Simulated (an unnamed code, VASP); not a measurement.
# EuDy in two plane-wave programs, part 3 of 3

One calculation is typed for both programs; each brings its own data sets. How far apart do they land? The cell is invented: As first built, before any earlier steps moved the atoms or strained the cell (in the runner's words): it takes the DyHg structure with some of its atoms replaced by other elements, volume scaled by an estimate. It may not be a known or stable phase. Of the first pair: The cell is taken from a series of VASP runs on this material, whose earlier steps may have relaxed, scaled or displaced it; both programs get it as it stands. Valence electrons are named where the data sets of a main pair hold unlike numbers.

VASP 6.6.1 and the unnamed code.

So far. Step 6 (unnamed code: single point, PBE with D4, volume scaled by …): The run ends at a pressure of 1.92 GPa.

In doubt: a part-filled 4f shell, where there is one, can sit in one of many states (steps 6, 11), so energies may not be the lowest and differences between runs may mislead.

## (8) Comparison

Compared:

```
                                        quantity  unnamed  VASP  difference
                                  pressure (GPa)    1.92   0.58       +1.34
pressure without the unnamed code's Pulay correction (GPa)    1.87   0.58       +1.29
                               total moment (μB)   -2.44  -2.40       -0.05
                              moment on Eu2 (μB)   -6.83  -6.57       -0.25
                              moment on Dy1 (μB)    4.57   4.55       +0.02
```

VASP's last cycles still show a density residual of 2e-02, so its state may not be settled. The unnamed code's pressure holds a Pulay correction of 0.05 GPa; VASP's holds none.

## (9) What the set-up changes

Further runs change the set-up of one program: the unnamed code's method, potentials or start, or VASP's data sets, cutoff or form of LDA. The table gives the unnamed code less VASP for each quantity, since a change that brings one quantity closer may part another.

```
                                    run  pressure (GPa)  total moment (μB)
                               as above             1.3             -0.048
The unnamed code's larger PAW set (cutoff 780 eV)             1.4             -0.055
```

## (10) VASP: single point, PBE with D4

With cell and atoms fixed, the geometry can't cause a difference; cores, projectors, grids and the points listed under the comparison can. The cell compared in this pair holds 68.77 Å³, against 66.02 Å³ for the pair before.

Input file INCAR:

```
SYSTEM = EuDy
PREC = Accurate
ENCUT = 450
EDIFF = 1E-06
NELM = 100
ISMEAR = -1
SIGMA = 0.05
LREAL = .FALSE.
ALGO = Normal
GGA = PE
IVDW = 13
ISPIN = 2
MAGMOM = 4.535 -6.572
LMAXMIX = 6
LORBIT = 11
LWAVE = .FALSE.
LCHARG = .FALSE.
ISIF = 2
```

Input file POSCAR:

```
EuDy
1.0
    4.0970101854      0.0000000000      0.0000000000
    0.0000000000      4.0970101854      0.0000000000
    0.0000000000      0.0000000000      4.0970101854
Dy Eu
1 1
Direct
    0.0000000000      0.0000000000      0.0000000000
    0.5000000000      0.5000000000      0.5000000000
```

Input file KPOINTS:

```
Automatic mesh
0
Gamma
6 6 6
0 0 0
```

Potentials, in the order of the species: Dy and Eu (PBE family, release 64).

Run with:

```console
$ mpirun -np 1 vasp_std
```

Numbers of over 12 decimals in the logs are rounded to 6 here.

The program printed:

```text
[... set-up lines as in an earlier step ...]
 entering main loop
       N       E                     dE             d eps       ncg     rms          rms(c)
[... 57 cycles as in an earlier step ...]
 [... a notice as in an earlier step ...]

   1 F= -.19293362E+02 E0= -.19229754E+02  d E =-.127215E+00  mag=    -2.4338
```

Parts of OUTCAR (step 10):

```text
  Edisp (eV):   -0.45599

[... 7 parts as in an earlier step ...]

[... 1 further part left out ...]
[key lines of the parts left out:]
E-fermi :   2.6566
```

## (11) the unnamed code: single point, PBE with D4

The same cell, functional, mesh and smearing now go to the unnamed code, which takes its cutoff from its data sets.

The cell is the relaxed one of a volume series.

Input file input.yaml:

```yaml
crystal:
  lattice:
    - [4.0970101854, 0.0, 0.0]
    - [0.0, 4.0970101854, 0.0]
    - [0.0, 0.0, 4.0970101854]
  atoms:
    - { symbol: Dy, position: [0.0, 0.0, 0.0], spin: 4.535 }
    - { symbol: Eu, position: [0.5, 0.5, 0.5], spin: -6.572 }
hamiltonian:
  xc: pbe
  pseudopotentials: { kind: paw }
  dispersion: d4
magnetization:
  spin_polarized: true
kpoints:
  mp_grid: { grid: [6, 6, 6] }
scf:
  occupations: { method: fermi_dirac, width: 0.05 }
  n_extra_bands: 11
output:
  forces: true
  stress: true
  eigenvalues: true
```

Run with:

```console
$ dft run input.yaml --threads 2 --pin off --max-ram 4608MiB --backend cpu --events-out ev --progress --plain --runs-dir out
```

The program printed:

```text
[...]
Crystal: 2 atoms, lattice volume = 68.770 Å³
Basis set: ecut = 420 eV, 1357 PW (Γ), exchange–correlation on 60×60×60 points (8 copies of the dense FFT grid, shifted against one another)
Bands: 30, of which v1, the nominal top of the filled ones, is band 19 counted from 1 (18 counted from 0)
Symmetry: 48 space group operations
[...]
k-point 1 ↑: bands = [... 15 lower, 8.8479, 10.5450, 10.5671, 13.7136, 13.7142, 13.9984, 14.9628, 15.3349, ... 7 higher]
  k-point 2 ↑: bands = [... 15 lower, 8.8610, 10.7270, 11.1561, 13.5346, 13.5371, 13.7170, 14.3293, 14.7685, ... 7 higher]
  k-point 23 ↓: bands = [... 15 lower, 11.2979, 11.2979, 11.2979, 11.5280, 11.5280, 11.5280, 11.9459, 11.9459, ... 7 higher]
[key lines of the parts left out:]
SCF converged after 32 iterations
Magnetization: -2.4924 μB (17.2538 up, 19.7462 down)
Free energy (F): -19372.184608 eV
Fermi energy:    11.397290 eV
P = ⅓ Tr σ = 0.9295 GPa (9.295 kbar)
```

Wall time 39 s (2 threads of Arm Neoverse V1, shared host); peak memory 0.42 GiB.

The run ends at a pressure of 0.93 GPa.

## (12) Differences

Both answers:

```
                                        quantity  unnamed  VASP  difference
                                  pressure (GPa)    0.93  -0.30       +1.23
pressure without the unnamed code's Pulay correction (GPa)    0.88  -0.30       +1.18
                               total moment (μB)   -2.49  -2.43       -0.06
                              moment on Eu2 (μB)   -6.85  -6.58       -0.26
                              moment on Dy1 (μB)    4.55   4.54       +0.01
```

VASP's last cycles still show a density residual of 3e-03, so its state may not be settled. The unnamed code's pressure holds a Pulay correction of 0.05 GPa; VASP's holds none.

## (13) Further runs

Further runs change the set-up of one program: the unnamed code's method, potentials or start, or VASP's data sets, cutoff or form of LDA. The table gives the unnamed code less VASP for each quantity, since a change that brings one quantity closer may part another.

```
                                    run  pressure (GPa)  total moment (μB)
                               as above             1.2             -0.059
The unnamed code's larger PAW set (cutoff 780 eV)             1.3             -0.064
```

The further unnamed-code run took 46 s on 2 threads of Arm Neoverse V1, shared host.

## (14) Outcome

- difference in pressure (band structure, PBE with D4): 1.2 GPa
- difference in pressure (single point, PBE with D4, volume scaled by 0.96): 1.3 GPa
- difference in pressure (single point, PBE with D4): 1.2 GPa

In words: The difference in pressure is 1.3 GPa (single point, PBE with D4, volume scaled by 0.96), beyond the 1 GPa picked in this series as the mark of a large difference. For band structure, PBE with D4, no further run moves any of the tabulated differences by more than a quarter of its size. For single point, PBE with D4, volume scaled by 0.96, no further run moves any of the tabulated differences by more than a quarter of its size. For single point, PBE with D4, no further run moves any of the tabulated differences by more than a quarter of its size. 4 further pairs of this series are not shown here. Such differences can come from data sets, numerical settings and the points named under the comparisons, not from the functional's error against experiment.

## Rerun: too few bands and LASPH was left off

The main run discussed here is from an earlier part, so its input isn't shown above.

The log of VASP's band run of EuDy at PBE with D4 with MAGMOM = 4.535 -6.572 has this warning:

```text
 -----------------------------------------------------------------------------
|                                                                             |
|           W    W    AA    RRRRR   N    N  II  N    N   GGGG   !!!           |
|           W    W   A  A   R    R  NN   N  II  NN   N  G    G  !!!           |
|           W    W  A    A  R    R  N N  N  II  N N  N  G       !!!           |
|           W WW W  AAAAAA  RRRRR   N  N N  II  N  N N  G  GGG   !            |
|           WW  WW  A    A  R   R   N   NN  II  N   NN  G    G                |
|           W    W  A    A  R    R  N    N  II  N    N   GGGG   !!!           |
|                                                                             |
|     Your highest band is occupied at some k-points! Unless you are          |
|     performing a calculation for an insulator or semiconductor, without     |
|     unoccupied bands, you have included TOO FEW BANDS!! Please increase     |
|     the parameter NBANDS in file INCAR to ensure that the highest band      |
|     is unoccupied at all k-points. It is always recommended to include      |
|     a few unoccupied bands to accelerate the convergence of                 |
|     molecular-dynamics runs (even for insulators or semiconductors),        |
|     since the presence of unoccupied bands improves wavefunction            |
|     prediction and helps to suppress 'band-crossings'.                      |
|                                                                             |
 -----------------------------------------------------------------------------
```

With 23 bands, the top one's occupation isn't zero at some k points. With no empty band above it, the run can't tell whether further states should be occupied. If they should, the Fermi level and all that follows from it are off.

The input of the same run doesn't set LASPH, which is off by default. Inside the PAW spheres, exchange and correlation then miss part of what the density's non-spherical shape contributes. That usually matters most for d and f shells, such as those of Dy and Eu, and VASP doesn't warn of it.

The rerun has more bands and turns LASPH on. Changes to INCAR:

```diff
+KPAR = 2
+NBANDS = 40
+LASPH = .TRUE.
```

KPAR shares the k points among the ranks. The runs side by side:

| run | bands | LASPH | moment of the cell (μB) | largest atomic moment (μB) |
| --- | --- | --- | --- | --- |
| first run | 23 | off | 2.433 | 6.583 |
| the same again | 23 | off | 2.434 | 6.583 |
| rerun | 40 | on | 2.441 | 6.584 |

The warning on the bands is gone from the rerun's log. The first run was on 1 MPI rank of AMD EPYC 7R43 (Zen 3), shared host. The new runs used another build of VASP 6.6.1, on 2 MPI ranks of AMD EPYC (Zen 3) in a virtual machine, shared host.

The same test was made on these other runs of the study:

| run | quantity | first | rerun |
| --- | --- | --- | --- |
| PBE with D4 single point | moment of the cell (μB) | 2.433 | 2.441 |
|  | largest atomic moment (μB) | 6.583 | 6.583 |

The moment of the cell goes from 2.433 to 2.441 μB (+0.3 %) and the largest atomic moment goes from 6.583 to 6.584 μB (0.0 %). The other numbers above are still those of the first settings.

Beside the unnamed code, whose run is unchanged (differences are the unnamed code less VASP):

| quantity | unnamed code | VASP, first | VASP, rerun | difference, first | difference, rerun |
| --- | --- | --- | --- | --- | --- |
| pressure (GPa), PBE with D4 band run and the unnamed code on PAW | 0.93 | -0.30 | 0.22 | +1.23 | +0.71 |
| moment of the cell (μB), PBE with D4 band run and the unnamed code on PAW | 2.492 | 2.433 | 2.441 | +0.059 | +0.051 |
| pressure (GPa), PBE with D4 single point and the unnamed code on PAW | 0.93 | -0.30 | 0.15 | +1.23 | +0.78 |
| moment of the cell (μB), PBE with D4 single point and the unnamed code on PAW | 2.492 | 2.433 | 2.441 | +0.059 | +0.052 |

The rerun lies closer to the unnamed code in every row, so VASP's set-up was at least part of the first difference there.

## A check: too few bands, the electronic cycle stopped too early and LASPH was left off

The run discussed here is shown in an earlier part, not in this one.

The log of VASP's single point of EuDy at PBE with D4 with 33.01 Å³ of cell an atom has this warning:

```text
 -----------------------------------------------------------------------------
|                                                                             |
|           W    W    AA    RRRRR   N    N  II  N    N   GGGG   !!!           |
|           W    W   A  A   R    R  NN   N  II  NN   N  G    G  !!!           |
|           W    W  A    A  R    R  N N  N  II  N N  N  G       !!!           |
|           W WW W  AAAAAA  RRRRR   N  N N  II  N  N N  G  GGG   !            |
|           WW  WW  A    A  R   R   N   NN  II  N   NN  G    G                |
|           W    W  A    A  R    R  N    N  II  N    N   GGGG   !!!           |
|                                                                             |
|     Your highest band is occupied at some k-points! Unless you are          |
|     performing a calculation for an insulator or semiconductor, without     |
|     unoccupied bands, you have included TOO FEW BANDS!! Please increase     |
|     the parameter NBANDS in file INCAR to ensure that the highest band      |
|     is unoccupied at all k-points. It is always recommended to include      |
|     a few unoccupied bands to accelerate the convergence of                 |
|     molecular-dynamics runs (even for insulators or semiconductors),        |
|     since the presence of unoccupied bands improves wavefunction            |
|     prediction and helps to suppress 'band-crossings'.                      |
|                                                                             |
 -----------------------------------------------------------------------------
```

With 23 bands, the top one's occupation isn't zero at some k points. With no empty band above it, the run can't tell whether further states should be occupied. If they should, the Fermi level and all that follows from it are off.

The electronic cycle of the same run ended like this:

```text
DAV:  52    -0.188074017573E+02    0.18123E-05   -0.56523E-05  2989   0.113E-01    0.396E-01
DAV:  53    -0.188074038419E+02   -0.20846E-05   -0.19226E-05  2340   0.802E-02    0.198E-01
DAV:  54    -0.188074029818E+02    0.86013E-06   -0.96841E-06  1805   0.576E-02
```

It met EDIFF = 1e-06 eV while the density's residual, rms(c) in the last column, was still 0.02. EDIFF only tests the change in energy from one step to the next, and that can pause while the density is still moving.

The input of the same run doesn't set LASPH, which is off by default. Inside the PAW spheres, exchange and correlation then miss part of what the density's non-spherical shape contributes. That usually matters most for d and f shells, such as those of Dy and Eu, and VASP doesn't warn of it.

The rerun has more bands, has a tighter EDIFF and turns LASPH on. Changes to INCAR:

```diff
-EDIFF = 1E-06
+EDIFF = 1E-09
-NELM = 100
+NELM = 300
+KPAR = 2
+NBANDS = 40
+LASPH = .TRUE.
```

KPAR shares the k points among the ranks. The runs of the test:

| run | bands | EDIFF (eV) | last rms(c) | LASPH | moment of the cell (μB) | largest atomic moment (μB) |
| --- | --- | --- | --- | --- | --- | --- |
| first run | 23 | 1e-06 | 2.0e-02 | off | 2.396 | 6.573 |
| the same again | 23 | 1e-06 | 5.4e-03 | off | 2.395 | 6.574 |
| test | 32 | 1e-08 | 1.0e-03 | on | 2.409 | 6.576 |
| rerun | 40 | 1e-09 | 8.0e-06 | on | 2.441 | 6.569 |

The warning on the bands is gone from the rerun's log. The first run was on 1 MPI rank of AMD EPYC 7R43 (Zen 3), shared host. The new runs used another build of VASP 6.6.1, on 2 MPI ranks of AMD EPYC (Zen 3) in a virtual machine, shared host.

The moment of the cell goes from 2.396 to 2.441 μB (+1.9 %) and the largest atomic moment goes from 6.573 to 6.569 μB (-0.1 %).

The new values don't simply replace the first ones. The rerun ends 211 meV a cell below the test before it, so the two hold different electronic states, and their series shows no convergence.

Beside the unnamed code, whose run is unchanged (differences are the unnamed code less VASP):

| quantity | unnamed code | VASP, first | VASP, rerun | difference, first | difference, rerun |
| --- | --- | --- | --- | --- | --- |
| pressure (GPa), the unnamed code on PAW | 1.92 | 0.58 | 1.30 | +1.34 | +0.62 |
| moment of the cell (μB), the unnamed code on PAW | 2.444 | 2.396 | 2.441 | +0.048 | +0.003 |

The rerun lies closer to the unnamed code in every row.

[Lines on the potential files, build, host, timing and source positions are cut from VASP's logs without a mark.]

[Logs are printed without paths, hosts, clocks, repeated set-up lines and the standing remarks that a program may print on its own settings, such as how far it seeks lower states.]

[Hosts, paths, dates, database ids (printed as entryN), source tags and the programs' standing remarks are cut or masked in the printed files.]

[VASP runs that did not converge can be left out without a line of their own.]
